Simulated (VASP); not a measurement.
Wanted: the native input for a VASP 6.6.1 run.

* Task: dielectric tensor
* Functional: r2SCAN
* Potentials or basis: VASP PAW PBE potentials, release 64 (Ga_d, N)
* Cutoff: 520 eV
* k mesh: 8 × 8 × 8
* Occupations: gaussian, width 0.01 eV
* Spin: no spin polarisation
* Dipole correction: no
* Further INCAR settings: ALGO = Normal; EDIFF = 1e-08

The structure of GaN lies in POSCAR:

```
GaN
1.0
   -0.0841429794      2.2547676633      2.2547676633
    2.2547676633     -0.0841429794      2.2547676633
    2.2547676633      2.2547676633     -0.0841429794
Ga N
1 1
Direct
   -0.0022964890     -0.0022964890     -0.0022964890
    0.2522964890      0.2522964890      0.2522964890
```

This cell differs from its parent crystal: epitaxial 111 strain +4.0%.

These files were run (other wordings do the same):

INCAR

```
ALGO = Normal
EDIFF = 1E-8
ENCUT = 520
ISIF = 2
ISMEAR = 0
LASPH = T
LCALCEPS = T
LCHARG = F
LMIXTAU = T
LREAL = F
LWAVE = F
METAGGA = R2SCAN
NELM = 100
PREC = Accurate
SIGMA = 0.01
```

KPOINTS

```
k-points
0
Gamma
  8 8 8
```

Potentials or basis: VASP PAW PBE potentials, release 64 (Ga_d, N).

Launch:

```bash
$ cat potpaw_PBE.64/Ga_d/POTCAR potpaw_PBE.64/N/POTCAR > POTCAR
$ mpirun -np 1 vasp_std > vasp.out
```

It gave:

```json
{
 "Band gap on the k mesh": "1.49 eV",
 "Electronic dielectric tensor (diagonal)": "5.79",
 "Born charges (mean of the diagonal)": "Ga +2.71; N -2.71 e"
}
```

Caveat: the cell differs from its parent crystal (epitaxial 111 strain +4.0%).

Run time: 14 min on 1 thread of Intel(R) Xeon(R) 6975P-C (Granite Rapids) (shared host), peak memory 0.32 GiB.

A closer look at the VASP input:

There is a warning in the output of the VASP run above:

```
One or more components of EFIELD_PEAD are too large for comfort. In
all probability, you are too near to the onset of Zener tunneling.
Possible SOLUTIONS:
) Choose a smaller electric field.
) Use a less dense grid of k-points.
```

The finite field is too strong for this gap and k mesh. Near the onset of Zener tunnelling the polarised state is no longer stable, and the response needn't be linear. A weaker field also needs a tight EDIFF, as the signal shrinks with it.

So the calculation was run again with this line in the INCAR, and nothing else changed:

```
EFIELD_PEAD = 0.002 0.002 0.002
```

The warning no longer appears.

|  | first run | second run |
| --- | --- | --- |
| electronic dielectric constant, mean of the diagonal | 5.79 | 5.71 |
| largest Born charge in size, mean of the diagonal (e) | 2.71 | 2.74 |

With the change the dielectric constant falls by 0.08 (1.4 %) and the largest Born charge rises by 0.03 e. The weaker field's signal is nearer the noise of the electronic convergence, so the difference is a guide to the uncertainty rather than a correction.

Both runs used VASP 6.6.1, the later one in a build with local bug fixes that don't change this comparison. The second took 17 min on one core of an Intel Xeon Platinum 8375C, on a shared host.
